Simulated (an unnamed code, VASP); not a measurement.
# Cross-check of ZnSe (Stilleite) between VASP and the unnamed code, part 2 of 2

Aim: how closely do two programs agree when they are given the same cell, functional and k mesh? The cell is taken from a series of runs on this material, whose earlier steps may have relaxed, scaled, displaced or heated it; both programs get it as it stands.

VASP 6.6.1 and the unnamed code.

So far: The structure; VASP: G0W0 gap, r2SCAN.

## Step 3: unnamed code: G0W0 gap, r2SCAN

Level of this step: the unnamed code beside VASP: G0W0 on Kohn-Sham DFT, plane waves, r2SCAN (unnamed code).

The unnamed code runs on its PAW soft_1 files.

The same cell, functional and mesh now go to the unnamed code, which takes its cutoff from its data sets.

Contents of input.yaml:

```yaml
crystal:
  lattice:
    - [0.0, 2.8338, 2.8338]
    - [2.8338, 0.0, 2.8338]
    - [2.8338, 2.8338, 0.0]
  atoms:
    - { symbol: Zn, position: [0.0, 0.0, 0.0] }
    - { symbol: Se, position: [0.25, 0.25, 0.25] }
kpoints:
  mp_grid: { grid: [6, 6, 6] }
hamiltonian:
  xc: r2scan
  pseudopotentials: { kind: paw, paw: { folder: soft_1 } }
scf:
  occupations: { method: fixed }
gw:
  n_empty_bands: 103
  ecut_chi: 100
  qp_bands: [v2, c2]
  qp_kpoints: band_edges
  screening: { model: contour_deformation }
```

Run with:

```sh
> dft run input.yaml --threads 3 --pin off --max-ram 92160MiB --backend cuda --events-out ev --progress --plain --runs-dir out --devices 1 --max-vram 13GiB
```

Numbers of over 12 decimals in the logs are rounded to 6 here.

The program printed:

```text
GPUs: using 1 of 1 available (devices: 1).
Engine: dft, x86_64-unknown-linux-gnu
Pseudopotentials: kind: paw
Pseudopotential: Zn, paw, valence charge 12, recommended cutoff 500 eV (meta_gga), soft_1/Zn.paw
Pseudopotential: Se, paw, valence charge 16, recommended cutoff 500 eV (meta_gga), soft_1/Se.paw
Functional definition: r2SCAN
  parameter k0 = 0.174
  parameter k1 = 0.065
  parameter a1 = 4.9479
  exchange = r2scan_x(k0 = k0, k1 = k1, a1 = a1)
  correlation = r2scan_c
device memory: the entry about to start is reckoned to put 0.7 GiB on a device that reports 54.6 GiB free (of which the cap on the GPU budget leaves the run 13.0 GiB)
GPU FFT provider: cuFFT
GPU libraries: cuBLAS 13.8.2, cuFFT 12.4.0, cuSOLVER 12.3.4
Crystal: 2 atoms, lattice volume = 45.513 Å³
Basis set: ecut = 500 eV, 1139 PW (Γ), exchange–correlation on 120×120×120 points (64 copies of the dense FFT grid, shifted against one another)
Bands: 18, of which v1, the nominal top of the filled ones, is band 14 counted from 1 (13 counted from 0)
Symmetry: 24 space group operations
Space group: F-43m (ITA 216), of the structure as read, at distance tolerance 3.6e-5 Å
k-points: 16 of 216 (time reversal used)
Non-local potential: Zn, projectors of the file, l = 0: 2, l = 1: 2, l = 2: 3, l = 3: 1
Non-local potential: Se, projectors of the file, l = 0: 2, l = 1: 2, l = 2: 3, l = 3: 1
PAW form: soft (Blöchl's): semilocal exchange-correlation on the pseudo side does not see the compensation charge
PAW frozen core: Zn, regenerated for the run's functional (the file was generated under x = pbe(κ = 0.804, μ = 0.219515), c = pbe(β = 0.066725))
PAW frozen core: Se, regenerated for the run's functional (the file was generated under x = pbe(κ = 0.804, μ = 0.219515), c = pbe(β = 0.066725))
PAW one-centre angular grid: Zn, 590 points (default); XC on 160 Gauss nodes
PAW one-centre angular grid: Se, 590 points (default); XC on 160 Gauss nodes
Initial density: superposition of atomic densities (chi_scale 0.1, normalization cell, long waves kept (reshape's long-wave potential 0.00 eV rms))
Initial wavefunctions: pseudopotential atomic-orbital guess
GPU buffer pool allocated for 27000 grid points (all kernels)
GPU transforms: local potential and band sums: pruned to the plane-wave sphere, on 30×30×30
Functional: x = r2scan, c = r2scan; τ floored in thin density (d = 2e-4 eV/Å³)
SCF iter   1: F=—  HF=-8805.835948 eV  |F-HF|=—  |Δ(HF+E_count)|=         —  Δρ=7.22e-2  dr2=1.31e0  dr2_τ=5.83e-3  ethr=3.10e-3  ⟨swp⟩=4.6  Hψ=1388  notcnv=0  defer=26
preconditioner: auto → none  [insulator: Δε(μ)=1.621 eV  Ē_g=13.610 eV  n_scr=14 (ndim 8)  ℏωp=23.4 eV  f_vac=0.058  ε∞_Penn≈3.9]
SCF iter   2: F=—  HF=-8805.589563 eV  |F-HF|=—  |Δ(HF+E_count)|=   2.46e-1  Δρ=2.33e-2  dr2=1.69e-1  dr2_τ=2.80e-3  ethr=3.10e-3  ⟨swp⟩=2.9  Hψ=633  notcnv=0  defer=28
SCF iter   3: F=—  HF=-8805.514987 eV  |F-HF|=—  |Δ(HF+E_count)|=   7.46e-2  Δρ=1.40e-2  dr2=4.43e-2  dr2_τ=3.56e-4  ethr=6.03e-4  ⟨swp⟩=2.1  Hψ=581  notcnv=0  defer=28
SCF iter   4: F=—  HF=-8805.510775 eV  |F-HF|=—  |Δ(HF+E_count)|=   4.21e-3  Δρ=2.54e-3  dr2=1.75e-3  dr2_τ=3.71e-5  ethr=1.58e-4  ⟨swp⟩=2.1  Hψ=570  notcnv=0  defer=26
SCF iter   5: F=—  HF=-8805.511407 eV  |F-HF|=—  |Δ(HF+E_count)|=   6.32e-4  Δρ=6.81e-4  dr2=1.75e-4  dr2_τ=4.18e-6  ethr=6.23e-6  ⟨swp⟩=2.1  Hψ=471  notcnv=0  defer=28
SCF iter   6: F=—  HF=-8805.511464 eV  |F-HF|=—  |Δ(HF+E_count)|=   5.69e-5  Δρ=1.09e-4  dr2=3.50e-6  dr2_τ=1.51e-7  ethr=6.23e-7  ⟨swp⟩=2.0  Hψ=548  notcnv=0  defer=26
SCF iter   7: F=—  HF=-8805.511463 eV  |F-HF|=—  |Δ(HF+E_count)|=   6.09e-7  Δρ=3.62e-5  dr2=4.13e-7  dr2_τ=1.79e-9  ethr=1.25e-8  ⟨swp⟩=2.0  Hψ=512  notcnv=0  defer=1
SCF iter   8: F=-8805.511463 eV  HF=-8805.511463 eV  |F-HF|=1.77e-8  |Δ(HF+E_count)|=   1.29e-7  Δρ=1.04e-5  dr2=2.33e-8  dr2_τ=8.49e-11  ethr=3.57e-10  ⟨swp⟩=5.0  Hψ=1224  notcnv=0
SCF 1 converged in 8 iterations: F = -8805.511463 eV  dr2 = 2.33e-8
  greatest PAW one-centre occupation: 1.000 electrons in one spin orbital (limit 2), on the Se atom at site 1 (counted from 0), in its partial waves of l = 2
device memory: the entry about to start is reckoned to put 0.8 GiB on a device that reports 53.7 GiB free (of which the cap on the GPU budget leaves the run 13.0 GiB)
NSCF: frozen V_eff on 16 k-points, pencils in batches of 32, up to order 72
the band table was solved once the SCF had ended and its energy, with any forces and stress, was formed, with the checks that follow a solve (1609 applications of the Hamiltonian). They found nothing against the state; the energy, forces and stress were not computed again (output.eigenvalues in the input reference)
device memory: the entry about to start is reckoned to put 2.4 GiB on a device that reports 53.5 GiB free (of which the cap on the GPU budget leaves the run 13.0 GiB)
NSCF: frozen V_eff on 16 k-points
G₀W₀ screening: q 1/16
[... further progress lines ...]
device memory: the entry about to start is reckoned to put 0.4 GiB on a device that reports 61.3 GiB free (of which the cap on the GPU budget leaves the run 13.0 GiB)
NSCF: frozen V_eff on 1 k-points
device memory: the entry about to start is reckoned to put 0.4 GiB on a device that reports 64.2 GiB free (of which the cap on the GPU budget leaves the run 13.0 GiB)
NSCF: frozen V_eff on 1 k-points
SCF converged after 8 iterations
Free energy (F): -8805.511463 eV
Harris-Foulkes:  -8805.511463 eV  (|F-HF|=1.77e-8)
Internal energy: -8805.511463 eV  (E = F + TS)
E sigma→0 (E₀):  -8805.511463 eV
Fermi energy:    6.228512 eV
--- Per-component energies (eV) ---
  E_band       = -406.679665
  E_kinetic    = 257.091913
  E_local      = -4848.187503  (includes V_loc(G=0)·N_el)
  E_nonlocal   = 472.602995
  E_hartree    = 2244.722470
  E_xc         = -150.571628
  E_vxc        = -148.251123  (∫ρ·V_xc dr)
  E_paw        = -4058.279563  (= ΣΔE_a)
  E_vpaw       = -636.779432  (= ΣTr[D̂ρ^β])
  E_aug_tail   = 0.000076  (compensation charges beyond the density's cutoff)
  E_vtau       = 7.393001  (kinetic-family band-sum trace: ∫τ·v_τ [+ j·A + Jᵃ·Aᵃ] dr)
  E_ewald      = -2720.942845
  E_core_change = -1.947377  (= ΣΔE_core)
  E_smearing   = -0.000000  (= −TS)
  E_closure    = -0.000000  (closes the sum)
  Σ components = -8805.511463   (vs F -8805.511463, Δ=0.00e0)
--- Band table (eV; the first three rows and the last of 16) ---
  k-point 0: bands = [... 10 lower, -0.0688, 6.2285, 6.2285, 6.2285, 8.0864, 12.5479, 12.5479, 12.5479]
  k-point 1: bands = [... 10 lower, -0.0704, 4.3749, 5.9734, 5.9734, 9.2919, 12.6006, 12.9603, 12.9603]
  k-point 2: bands = [... 10 lower, -0.0623, 2.1426, 5.5372, 5.5372, 9.4219, 13.2142, 13.2142, 14.3307]
  k-point 15: bands = [... 10 lower, 0.2058, 1.4921, 3.5499, 3.6329, 11.0710, 11.4985, 15.1210, 15.4116]
--- G₀W₀: contour deformation, 6 samples at zero and on the imaginary axis and 3 off it, 216 q-points, 103 empty bands' worth ---
  eigenvalues of the whole cell's RPA ε∞ on this k-mesh (on a slab, of 1 + 4πα/V) = 6.4820, 6.4820, 6.4820; static W/v taken at q = 0 is 0.154274
  bands read: the sum over 117 bands ends inside a degenerate multiplet in 1 slot, whose members it reads at an even weight; the widest, k=0: bands 117 to 118 (counted from 1) at 1/2 each
  gw.qp_kpoints: band_edges: 9 of 16 stored k-points solved, in 1 pass; an edge of the gap read off the rows below is read off those points alone
    valence top: of the k-points left out ik 7 came nearest to being solved in a further pass, in band 14 (counted from 1, as in the quasiparticle table): it holds the edge there only if its correction is more favourable than any solved in that band by at least 0.915 eV; those differ by 0.113 eV
    conduction bottom: of the k-points left out ik 10 came nearest to being solved in a further pass, in band 15 (counted from 1, as in the quasiparticle table): it holds the edge there only if its correction is more favourable than any solved in that band by at least 1.741 eV; those differ by 0.403 eV
    ik  band        ε_KS         Σx   Σc(E_QP)       V_xc       Z   E_QP_lin       E_QP  E_QP is
     0    13      6.2285   -21.9684     2.1592   -19.3386  0.7831     5.7550     5.7580  root
     0    14      6.2285   -21.9684     2.1592   -19.3386  0.7831     5.7550     5.7580  root
     0    15      8.0864    -9.4796    -3.6186   -13.4658  0.8095     8.4556     8.4541  root
     0    16     12.5479    -6.9154    -4.2014   -11.4486  0.7926    12.8814    12.8796  root
     1    13      5.9734   -21.5221     2.1882   -18.8444  0.7816     5.4804     5.4838  root
     1    14      5.9734   -21.5221     2.1882   -18.8444  0.7816     5.4804     5.4838  root
     1    15      9.2919    -9.6633    -3.6981   -13.7743  0.8031     9.7069     9.7048  root
     1    16     12.6006    -7.5580    -4.1774   -12.0469  0.7892    12.9137    12.9121  root
     2    13      5.5372   -20.8290     2.2546   -18.0575  0.7788     5.0162     5.0202  root
     2    14      5.5372   -20.8290     2.2546   -18.0575  0.7788     5.0162     5.0202  root
     2    15      9.4219    -8.7265    -3.8116   -12.9513  0.8052     9.8373     9.8351  root
     2    16     13.2142    -7.0875    -4.2821   -11.6806  0.7857    13.5271    13.5252  root
     3    13      5.3444   -20.5123     2.2808   -17.7054  0.7774     4.8141     4.8183  root
     3    14      5.3444   -20.5123     2.2808   -17.7054  0.7774     4.8141     4.8183  root
     3    15      9.2765    -8.7949    -3.7597   -12.9613  0.8063     9.6853     9.6832  root
     3    16     13.0996    -7.0661    -4.1995   -11.5575  0.7887    13.3932    13.3916  root
     4    13      5.5323   -20.8813     2.2571   -18.1006  0.7788     5.0045     5.0087  root
     4    14      5.5323   -20.8813     2.2571   -18.1006  0.7788     5.0045     5.0087  root
     4    15      9.9996   -10.4640    -3.7504   -14.6732  0.7967    10.4612    10.4584  root
     4    16     11.3716    -6.5997    -3.9776   -10.8463  0.8028    11.6416    11.6406  root
     6    13      4.3259   -19.8941     2.4897   -16.8143  0.7688     3.7294     3.7358  root
     6    14      4.9541   -19.9829     2.3467   -17.0853  0.7744     4.3982     4.4032  root
     6    15     10.3536    -9.0337    -3.8751   -13.3380  0.7998    10.7853    10.7828  root
     6    16     12.4411    -7.1087    -4.1217   -11.4984  0.7914    12.7103    12.7091  root
[...]
9    13      4.4557   -19.3480     2.4441   -16.3265  0.7696     3.8724     3.8784  root
     9    14      4.4557   -19.3480     2.4441   -16.3265  0.7696     3.8724     3.8784  root
     9    15     10.0482    -6.8475    -3.6553   -10.7020  0.8103    10.2479    10.2474  root
     9    16     10.5759    -8.7482    -3.8536   -12.9884  0.7993    10.9646    10.9625  root
    12    13      3.9951   -18.4672     2.4841   -15.3995  0.7652     3.4049     3.4115  root
    12    14      3.9951   -18.4672     2.4841   -15.3995  0.7652     3.4049     3.4115  root
    12    15      9.5659    -6.9060    -3.4693   -10.4768  0.8135     9.6675     9.6674  root
    12    16     10.1017    -8.8139    -3.6948   -12.9000  0.8039    10.4950    10.4930  root
```

Wall time 14 s (1 × NVIDIA H100 80GB HBM3 (shared by up to 6 runs) with 3 threads of AMD EPYC 7R13 (Zen 3), shared host); peak memory 1.2 GiB.

## Step 4: Comparison

Known differences besides the potentials themselves: VASP keeps PBE cores, the unnamed code makes them for the functional; fixed occupations in the unnamed code, narrow Gaussian smearing in VASP; the data sets hold 28 valence electrons in the unnamed code (on its PAW soft_1 files) and 26 in VASP; the cutoff is 500 eV in the unnamed code and 430 eV in VASP; the unnamed code integrates over frequency by contour deformation, VASP on a grid of NOMEGA points; the unnamed code's G0W0 levels solve the quasiparticle equation, VASP's are linearised. Total energies have different zeros and are not compared.

Both answers:

| quantity | unnamed code | VASP | difference |
| --- | --- | --- | --- |
| G0W0 gap on the mesh (eV) | 2.70 | 2.95 | -0.25 |
| Kohn-Sham gap under it (eV) | 1.86 | 1.85 | +0.01 |

VASP's log warns that its frequency grid doesn't suit quasiparticle energies on this mesh.

## Step 5: Outcome

```
difference in G0W0 gap on the mesh (G0W0 gap, r2SCAN) : -0.25 eV
```

In words: The difference in G0W0 gap on the mesh is -0.25 eV (G0W0 gap, r2SCAN). The data sets hold unlike numbers of valence electrons (28 in the unnamed code and 26 in VASP), so part of the differences comes from the potentials. Part of the difference in the G0W0 gap can come from VASP's linearised levels. How closely two codes agree says nothing of how well the functional describes the real material.

## Going back to the frequency grid

The run discussed here is from an earlier part, so its input isn't shown above.

One thing was left open. The log of VASP's G0W0 run says:

```text
 -----------------------------------------------------------------------------
|                                                                             |
|           W    W    AA    RRRRR   N    N  II  N    N   GGGG   !!!           |
|           W    W   A  A   R    R  NN   N  II  NN   N  G    G  !!!           |
|           W    W  A    A  R    R  N N  N  II  N N  N  G       !!!           |
|           W WW W  AAAAAA  RRRRR   N  N N  II  N  N N  G  GGG   !            |
|           WW  WW  A    A  R   R   N   NN  II  N   NN  G    G                |
|           W    W  A    A  R    R  N    N  II  N    N   GGGG   !!!           |
|                                                                             |
|     Automatic setting of frequency mesh for GW failed. Frequency mesh       |
|     properly not suitable for determining QP energies. Consider             |
|     increasing number of kpoints.                                           |
|                                                                             |
 -----------------------------------------------------------------------------
```

The input set NOMEGA = 64 and nothing else about the grid, which reaches 253 eV with a spacing of 1.30 eV near 10 eV. Its first step, 1.37 eV, is too large beside a starting gap of 1.85 eV. The warning suggests more k points, but the grid itself can be refined on the same mesh. A coarse grid also brings a wide broadening, because the default CSHIFT goes as OMEGAMAX/NOMEGA, and that shifts the quasiparticle levels.

The rerun takes more frequencies, sets the end of the grid's dense part (OMEGAMAX), and fixes CSHIFT so that grid and broadening can be tested one at a time. After a fresh ground state and empty bands, the GW step runs with these changes:

```diff
-NOMEGA = 64
+NOMEGA = 384
+MAXMEM = 1400
+OMEGAMAX = 30
+CSHIFT = 0.2
```

MAXMEM only caps each rank's memory. Started by `mpirun -np 8 vasp_std`, it gives these band edges in OUTCAR:

```text
 k-point   1 :       0.0000    0.0000    0.0000
  band No.  KS-energies  QP-energies   sigma(KS)   V_xc(KS)     V^pw_x(r,r')   Z            occupation Imag(sigma)
    ...
     13       2.2626       1.8359     -15.9885     -15.4410     -18.0502       0.7794       2.0000       0.0313
     14       4.1106       4.4786     -10.2660     -10.7228      -6.7617       0.8055       0.0000      -0.0348
```

All runs of the test:

| run | NOMEGA | OMEGAMAX (eV) | CSHIFT (eV) | spacing near 10 eV (eV) | grid warning | gap (eV) |
| --- | --- | --- | --- | --- | --- | --- |
| first run | 64 | default | default | 1.30 | yes | 2.948 |
| the same again | 64 | default | default | 1.30 | yes | 2.948 |
| test | 192 | 30 | 0.4 | 0.30 | no | 2.657 |
| test | 192 | 30 | 0.2 | 0.30 | no | 2.641 |
| rerun | 384 | 30 | 0.2 | 0.15 | no | 2.643 |

Doubling the grid from 192 to 384 points moves the gap by 2 meV, and the warning is gone. Halving the broadening from 0.4 to 0.2 eV moves it by 16 meV. The rerun is thus converged in the frequency integration to about 0.02 eV. The first run was on 8 MPI ranks of AMD EPYC 7R43 (Zen 3), shared host. The new runs used another build of VASP 6.6.1, on 8 MPI ranks of AMD EPYC (Zen 3) in a virtual machine, shared host.

The quasiparticle gap on this mesh is 2.64 eV, not 2.95 eV: the first grid put it 0.31 eV (12 %) too high. The GW correction to the starting gap is +0.79 eV in place of +1.10 eV. Anything else that rests on VASP's first quasiparticle levels still carries the first grid's error. Convergence in the bands, the response cutoff and the k mesh is a separate matter, which this test doesn't settle.

Beside the unnamed code, whose run is unchanged:

| quantity (eV) | unnamed code | VASP, first | VASP, rerun | difference, first | difference, rerun |
| --- | --- | --- | --- | --- | --- |
| G0W0 gap | 2.70 | 2.95 | 2.64 | -0.25 | +0.05 |

The two programs' G0W0 gaps were 0.25 eV apart, and now are 0.05 eV apart. Most of the first difference came from VASP's frequency grid.

[Lines on the potential files, build, host, timing and source positions are cut from VASP's logs without a mark.]

[Logs are printed without paths, hosts, clocks, repeated set-up lines and the standing remarks that a program may print on its own settings, such as how far it seeks lower states.]

[Hosts, paths, dates, database ids (printed as entryN), source tags and the programs' standing remarks are cut or masked in the printed files.]
